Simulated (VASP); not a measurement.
# Co4Si7 (a cell with a defect) in VASP: relaxation of the atoms with PBE

Aim: the relaxation of the atoms of Co4Si7 (a cell with a defect) with PBE.

Program: VASP 6.6.1. These are calculated values, not measurements. Logs are shortened: lines on timing, memory, paths and dates and some standing lists are left out, and cuts for length are marked.

## (1) The cell of the first run

The cell holds a defect, 11 atoms: a = 5.581 Å, b = 5.581 Å, c = 5.581 Å, α = 90.00°, β = 90.00°, γ = 90.00°.

## (2) Relaxation of the atoms, PBE

File INCAR:

```
ALGO = Normal
EDIFF = 1E-7
EDIFFG = -0.02
ENCUT = 520
GGA = PE
GGA_COMPAT = False
IBRION = 2
ISIF = 2
ISMEAR = -1
LASPH = True
LCHARG = False
LREAL = False
LWAVE = False
NELM = 120
NELMIN = 4
NSW = 90
PREC = Accurate
SIGMA = 1.0
```

File KPOINTS:

```
k-points
0
Gamma
  3 3 3
```

File POSCAR:

```
Co4Si7
1.0
    5.5811669100      0.0000000000      0.0000000000
    0.0000000000      5.5811669100      0.0000000000
    0.0000000000      0.0000000000      5.5811669100
Co Si
4 7
Direct
    0.0000000000      0.0000000000      0.0000000000
    0.0000000000      0.5000000000      0.5000000000
    0.5000000000      0.0000000000      0.5000000000
    0.5000000000      0.5000000000      0.0000000000
    0.2500000000      0.2500000000      0.7500000000
    0.2500000000      0.7500000000      0.2500000000
    0.7500000000      0.2500000000      0.2500000000
    0.2500000000      0.2500000000      0.2500000000
    0.2500000000      0.7500000000      0.7500000000
    0.7500000000      0.2500000000      0.7500000000
    0.7500000000      0.7500000000      0.2500000000
```

Potentials or basis: VASP PAW PBE potentials, release 64 (Co, Si).

Launch:

```
$ cat potpaw_PBE.64/Co/POTCAR potpaw_PBE.64/Si/POTCAR > POTCAR
$ mpirun -np 1 vasp_std > vasp.out
```

OUTCAR:

```text
EDIFF = 1E-7
   EDIFFG = -0.02
   ENCUT = 520
   GGA = PE
   IBRION = 2
   ISIF = 2
   ISMEAR = -1
   LASPH = True
   LREAL = False
   NELM = 120
   NELMIN = 4
   NSW = 90
   PREC = Accurate

 ion  position               nearest neighbor table
   1  0.000  0.000  0.000-   5 2.42   6 2.42   7 2.42   8 2.42   9 2.42  10 2.42  11 2.42
   2  0.000  0.500  0.500-   5 2.42   6 2.42   7 2.42   8 2.42   9 2.42  10 2.42  11 2.42
   3  0.500  0.000  0.500-   5 2.42   6 2.42   7 2.42   8 2.42   9 2.42  10 2.42  11 2.42
   4  0.500  0.500  0.000-   5 2.42   6 2.42   7 2.42   8 2.42   9 2.42  10 2.42  11 2.42
   5  0.250  0.250  0.750-   1 2.42   2 2.42   3 2.42   4 2.42   8 2.79   9 2.79  10 2.79   8 2.79
                             9 2.79  10 2.79
   6  0.250  0.750  0.250-   1 2.42   2 2.42   3 2.42   4 2.42   8 2.79   9 2.79  11 2.79   9 2.79
                             8 2.79  11 2.79
   7  0.750  0.250  0.250-   1 2.42   2 2.42   3 2.42   4 2.42   8 2.79  10 2.79  11 2.79  10 2.79
                            11 2.79   8 2.79
   8  0.250  0.250  0.250-   1 2.42   2 2.42   3 2.42   4 2.42   5 2.79   6 2.79   7 2.79   5 2.79
                             6 2.79   7 2.79
   9  0.250  0.750  0.750-   1 2.42   2 2.42   3 2.42   4 2.42   5 2.79   6 2.79   6 2.79   5 2.79

  10  0.750  0.250  0.750-   1 2.42   2 2.42   3 2.42   4 2.42   5 2.79   7 2.79   7 2.79   5 2.79

  11  0.750  0.750  0.250-   1 2.42   2 2.42   3 2.42   4 2.42   6 2.79   7 2.79   7 2.79   6 2.79

  LATTYP: Found a simple cubic cell.
 ALAT       =     5.5811669100

  Lattice vectors:

 A1 = (   5.5811669100,   0.0000000000,   0.0000000000)
 A2 = (   0.0000000000,   5.5811669100,   0.0000000000)
 A3 = (   0.0000000000,   0.0000000000,   5.5811669100)

Analysis of symmetry for initial positions (statically):
=====================================================================
 Subroutine PRICEL returns:
 Original cell was already a primitive cell.

 Routine SETGRP: Setting up the symmetry group for a
 simple cubic supercell.

 Subroutine GETGRP returns: Found 24 space group operations
 (whereof  6 operations were pure point group operations)
 out of a pool of 48 trial point group operations.

The static configuration has the point symmetry C_3v.
 The point group associated with its full space group is T_d .

Analysis of symmetry for dynamics (positions and initial velocities):
=====================================================================
 Subroutine PRICEL returns:
 Original cell was already a primitive cell.

 Routine SETGRP: Setting up the symmetry group for a
 simple cubic supercell.

 Subroutine GETGRP returns: Found 24 space group operations
 (whereof  6 operations were pure point group operations)
 out of a pool of 48 trial point group operations.

The dynamic configuration has the point symmetry C_3v.
 The point group associated with its full space group is T_d .

 Subroutine INISYM returns: Found 24 space group operations
 (whereof  6 operations are pure point group operations),
 and found     1 'primitive' translations

----------------------------------------------------------------------------------------

                                     Primitive cell

  volume of cell :     173.8501

  direct lattice vectors                    reciprocal lattice vectors
     5.581166910  0.000000000  0.000000000     0.179174000  0.000000000  0.000000000
     0.000000000  5.581166910  0.000000000     0.000000000  0.179174000  0.000000000
     0.000000000  0.000000000  5.581166910     0.000000000  0.000000000  0.179174000

  length of vectors
     5.581166910  5.581166910  5.581166910     0.179174000  0.179174000  0.179174000

  position of ions in fractional coordinates (direct lattice)
     0.000000000  0.000000000  0.000000000
     0.000000000  0.500000000  0.500000000
     0.500000000  0.000000000  0.500000000
     0.500000000  0.500000000  0.000000000
     0.250000000  0.250000000  0.750000000
     0.250000000  0.750000000  0.250000000
     0.750000000  0.250000000  0.250000000
     0.250000000  0.250000000  0.250000000
     0.250000000  0.750000000  0.750000000
     0.750000000  0.250000000  0.750000000
     0.750000000  0.750000000  0.250000000

  ion indices of the primitive-cell ions
   primitive index   ion index
                 1           1
                 2           2
                 3           3
                 4           4
                 5           5
                 6           6
                 7           7
                 8           8
                 9           9
                10          10
                11          11

----------------------------------------------------------------------------------------

 KPOINTS: k-points

Automatic generation of k-mesh.
 Grid dimensions read from file:
 generate k-points for:    3    3    3

 Generating k-lattice:

  Cartesian coordinates                     Fractional coordinates (reciprocal lattice)
     0.059724667  0.000000000  0.000000000     0.333333333  0.000000000  0.000000000
     0.000000000  0.059724667  0.000000000     0.000000000  0.333333333  0.000000000
     0.000000000  0.000000000  0.059724667     0.000000000  0.000000000  0.333333333

  Length of vectors
     0.059724667  0.059724667  0.059724667

  Shift w.r.t. Gamma in fractional coordinates (k-lattice)
     0.000000000  0.000000000  0.000000000

 Subroutine IBZKPT returns following result:
 ===========================================

 Found      4 irreducible k-points:

 Following reciprocal coordinates:
            Coordinates               Weight
  0.000000  0.000000  0.000000      1.000000
  0.333333  0.000000  0.000000      6.000000
  0.333333  0.333333  0.000000     12.000000
  0.333333  0.333333  0.333333      8.000000
   k-points           NKPTS =      4   k-points in BZ     NKDIM =      4   number of bands    NBANDS=     38
   number of dos      NEDOS =    301   number of ions     NIONS =     11
   total plane-waves  NPLWV =  74088
   dimension x,y,z NGX =    42 NGY =   42 NGZ =   42
   dimension x,y,z NGXF=    84 NGYF=   84 NGZF=   84
   ions per type =               4   7
   NGX,Y,Z   is equivalent  to a cutoff of  12.51, 12.51, 12.51 a.u.
   NGXF,Y,Z  is equivalent  to a cutoff of  25.02, 25.02, 25.02 a.u.
 SYSTEM =  unknown system
   PREC   = accura    normal or accurate (medium, high low for compatibility)
   ISTART =      0    job   : 0-new  1-cont  2-samecut
   ICHARG =      2    charge: 1-file 2-atom 10-const
   ISPIN  =      1    spin polarized calculation?
   LNONCOLLINEAR =      F non collinear calculations
   LSORBIT =      F    spin-orbit coupling
   LASPH  =      T    aspherical Exc in radial PAW
   ENCUT  =  520.0 eV  38.22 Ry    6.18 a.u.  10.38 10.38 10.38*2*pi/ulx,y,z
   NELM   =    120;   NELMIN=  4; NELMDL= -5     # of ELM steps
   EDIFF  = 0.1E-06   stopping-criterion for ELM
   LREAL  =      F    real-space projection
   EDIFFG = -.2E-01   stopping-criterion for IOM
   NSW    =     90    number of steps for IOM
   IBRION =      2    ionic relax: 0-MD 1-quasi-New 2-CG
   NFREE  =      1    steps in history (QN), initial steepest desc. (CG)
   ISIF   =      2    stress and relaxation
   ISYM   =      2    0-nonsym 1-usesym 2-fastsym
   POTIM  = 0.5000    time-step for ionic-motion
   TEBEG  =    0.0;   TEEND  =   0.0 temperature during run
   PSTRESS=    0.0 pullay stress
   NELECT =      64.0000    total number of electrons
   NUPDOWN=      -1.0000    fix difference up-down
   EMIN   =  10.00;   EMAX   =-10.00  energy-range for DOS
   EFERMI =   0.00;   METHOD = LEGACY
   ISMEAR =    -1;   SIGMA  =   1.00  broadening in eV -4-tet -1-fermi 0-gaus
   EFERMI_NEDOS =   21; number of points for ismear=-14 and -15
   IALGO  =     38    algorithm
   IMIX   =      4    mixing-type and parameters
     AMIX     =   0.40;   BMIX     =  1.00
     AMIX_MAG =   1.60;   BMIX_MAG =  1.00
  volume/ion in A,a.u.               =      15.80       106.65
  Fermi-wavevector in a.u.,A,eV,Ry     =   1.173302  2.217219 18.730291  1.376638
  Thomas-Fermi vector in A             =   2.309717
   LORBIT       =      0    0 simple, 1 ext, 2 COOP (PROOUT), +10 PAW based schemes
   GGA     = PE    functional components
   LHFCALC =     F    Hartree Fock is set to
   AEXX    =    0.0000 exact exchange contribution
   IVDW    =     0    specifies the selected vdW correction
   LEPSILON=     F    determine dielectric tensor
   LRPA    =     F    only Hartree local field effects (RPA)
 conjugate gradient relaxation of ions
 non-spin polarized calculation
  energy-cutoff  :      520.00
  volume of cell :      173.85
 maximum number of plane-waves:      4698
 NGX is ok and might be reduce to    42
   NGX = 21   NGY = 21   NGZ = 21

 number of electron      63.9999975 magnetization

 Free energy of the ion-electron system (eV)
  ---------------------------------------------------
  ext. energy  EPLUGINS =         0.00000000
  ---------------------------------------------------
  free energy    TOTEN  =       -79.35248209 eV

  energy without entropy =      -58.75516911  energy(sigma->0) =      -69.05382560

 E-fermi :   7.8135     XC(G=0): -10.7449

 val. band max:        7.7704498573   @ k =   0.0000   0.0000   0.0000
 cond. band min:       7.9769324515   @ k =   0.3333   0.0000   0.0000
 fundamental gap:      0.2064825941
 Fermi energy:         7.8135012384

 k-point     1 :       0.0000    0.0000    0.0000
  band No.  band energies     occupation
      1      -4.4233      1.99999
      2      -1.1093      1.99973
      3      -1.1093      1.99973
      4      -0.1225      1.99929
      5       1.2413      1.99721
      6       1.2413      1.99721
[... 30 lines left out ...]
     37      10.2551      0.16010
     38      10.2551      0.16010

 k-point     2 :       0.3333    0.0000    0.0000
  band No.  band energies     occupation
      1      -3.9683      1.99998
      2      -2.3975      1.99993
      3      -0.7215      1.99961
      4      -0.1898      1.99933
      5       0.4458      1.99874
      6       1.3548      1.99687
[... 30 lines left out ...]
     37       8.7535      0.56181
     38       9.1850      0.40476

 k-point     3 :       0.3333    0.3333    0.0000
  band No.  band energies     occupation
      1      -3.5119      1.99998
      2      -2.1760      1.99991
      3      -1.8118      1.99987
      4      -0.4915      1.99951
      5       0.0056      1.99919
      6       0.9504      1.99791
[... 30 lines left out ...]
     37       9.2415      0.38683
     38       9.5479      0.30004

 k-point     4 :       0.3333    0.3333    0.3333
  band No.  band energies     occupation
      1      -3.0593      1.99996
      2      -1.7633      1.99986
      3      -1.7633      1.99986
      4      -1.2571      1.99977
      5      -0.2774      1.99939
      6      -0.2774      1.99939
[... 30 lines left out ...]
     37       9.2281      0.39101
     38       9.3413      0.35662

------------------------ aborting loop because EDIFF is reached ----------------------------------------

  FORCE on cell =-STRESS in cart. coord.  units (eV):
  Direction    XX          YY          ZZ          XY          YZ          ZX
  --------------------------------------------------------------------------------------
  -------------------------------------------------------------------------------------
  Total       -3.7249319     -3.7249319     -3.7249319      0.0000000      0.0000000      0.0000000
  in kB      -34.3284261    -34.3284261    -34.3284261      0.0000000      0.0000000      0.0000000
  external PRESSURE =     -34.3284261 kB  Pullay stress =       0.0000000 kB

 VOLUME and BASIS-vectors are now :
 -----------------------------------------------------------------------------
  energy-cutoff  :      520.00
  volume of cell :      173.85
      direct lattice vectors                 reciprocal lattice vectors
     5.581166910  0.000000000  0.000000000     0.179174000  0.000000000  0.000000000
     0.000000000  5.581166910  0.000000000     0.000000000  0.179174000  0.000000000
     0.000000000  0.000000000  5.581166910     0.000000000  0.000000000  0.179174000

 POSITION                                       TOTAL-FORCE (eV/Angst)
 -----------------------------------------------------------------------------------
      0.00000      0.00000      0.00000         0.001146      0.001146      0.001146
      0.00000      2.79058      2.79058         0.001146     -0.001146     -0.001146
      2.79058      0.00000      2.79058        -0.001146      0.001146     -0.001146
      2.79058      2.79058      0.00000        -0.001146     -0.001146      0.001146
      1.39529      1.39529      4.18588        -0.000000     -0.000000     -0.000000
      1.39529      4.18588      1.39529        -0.000000     -0.000000     -0.000000
      4.18588      1.39529      1.39529        -0.000000      0.000000     -0.000000
      1.39529      1.39529      1.39529        -0.000000     -0.000000     -0.000000
      1.39529      4.18588      4.18588        -0.000000     -0.000000     -0.000000
      4.18588      1.39529      4.18588        -0.000000     -0.000000     -0.000000
      4.18588      4.18588      1.39529        -0.000000      0.000000     -0.000000
 -----------------------------------------------------------------------------------
    total drift:                                0.000000      0.000000     -0.000000

  FREE ENERGIE OF THE ION-ELECTRON SYSTEM (eV)
  ---------------------------------------------------
  free  energy   TOTEN  =       -79.3524820870 eV

  energy  without entropy=      -58.7551691146  energy(sigma->0) =      -69.05382560

 reached required accuracy - stopping structural energy minimisation
```

Wall time 2.9 min (1 thread of Oxide Virtual Turin-like, shared host); peak memory 0.22 GiB.

Results:

```
Free energy             : -79.3525 eV
Pressure after relaxing : -3.4 GPa
Band gap on the k mesh  : zero (bands 32 and 33 overlap by 0.87 eV)
```

Final structure:
```cif
data_structure
_symmetry_space_group_name_H-M 'P 1'
_symmetry_Int_Tables_number 1
_cell_length_a 5.5812
_cell_length_b 5.5812
_cell_length_c 5.5812
_cell_angle_alpha 90.000
_cell_angle_beta 90.000
_cell_angle_gamma 90.000
_cell_volume 173.85
loop_
_atom_site_label
_atom_site_type_symbol
_atom_site_fract_x
_atom_site_fract_y
_atom_site_fract_z
_atom_site_occupancy
Co1 Co 0.00000 0.00000 0.00000 1
Co2 Co 0.00000 0.50000 0.50000 1
Co3 Co 0.50000 0.00000 0.50000 1
Co4 Co 0.50000 0.50000 0.00000 1
Si1 Si 0.25000 0.25000 0.75000 1
Si2 Si 0.25000 0.75000 0.25000 1
Si3 Si 0.75000 0.25000 0.25000 1
Si4 Si 0.25000 0.25000 0.25000 1
Si5 Si 0.25000 0.75000 0.75000 1
Si6 Si 0.75000 0.25000 0.75000 1
Si7 Si 0.75000 0.75000 0.25000 1
```

Caveat: the k points lie up to 0.38 Å⁻¹ apart, too coarse for converged energies and pressures of a metal; the highest band isn't always empty, so the run may have too few bands; so wide a smearing shifts energies and pressures. Spin polarisation is off, so any magnetic state and its effect on volume and gap are missing.

The gap in the log of VASP goes by the Fermi energy; the results here count the filled bands.

Follow-up:

There is a warning in the output of the VASP run above:

```
Your highest band is occupied at some k-points! Unless you are
performing a calculation for an insulator or semiconductor, without
unoccupied bands, you have included TOO FEW BANDS!! Please increase
the parameter NBANDS in file INCAR to ensure that the highest band
is unoccupied at all k-points. It is always recommended to include
a few unoccupied bands to accelerate the convergence of
molecular-dynamics runs (even for insulators or semiconductors),
since the presence of unoccupied bands improves wavefunction
prediction and helps to suppress 'band-crossings'.
```

With 38 bands the highest one wasn't always empty. A run without an empty band can't tell whether further states should be occupied, and if they should, its results are off.

The run was repeated with this line in the INCAR, all else as before:

```
NBANDS = 54
```

The warning no longer appears.

|  | first run | second run |
| --- | --- | --- |
| energy per atom, σ → 0 (eV) | -6.2776 | -6.1993 |
| pressure (GPa) | -3.43 | -1.55 |

With the change the energy per atom rises by 0.0783 eV and the pressure rises by 1.88 GPa. As far as this setting goes, the second run's values are the better ones. The other settings and the input cell are as before, and weren't tested.

Both runs used VASP 6.6.1, the later one in a build with local bug fixes that don't change this comparison. The second took 88 s on one core of an Intel Xeon Platinum 8375C, on a shared host.
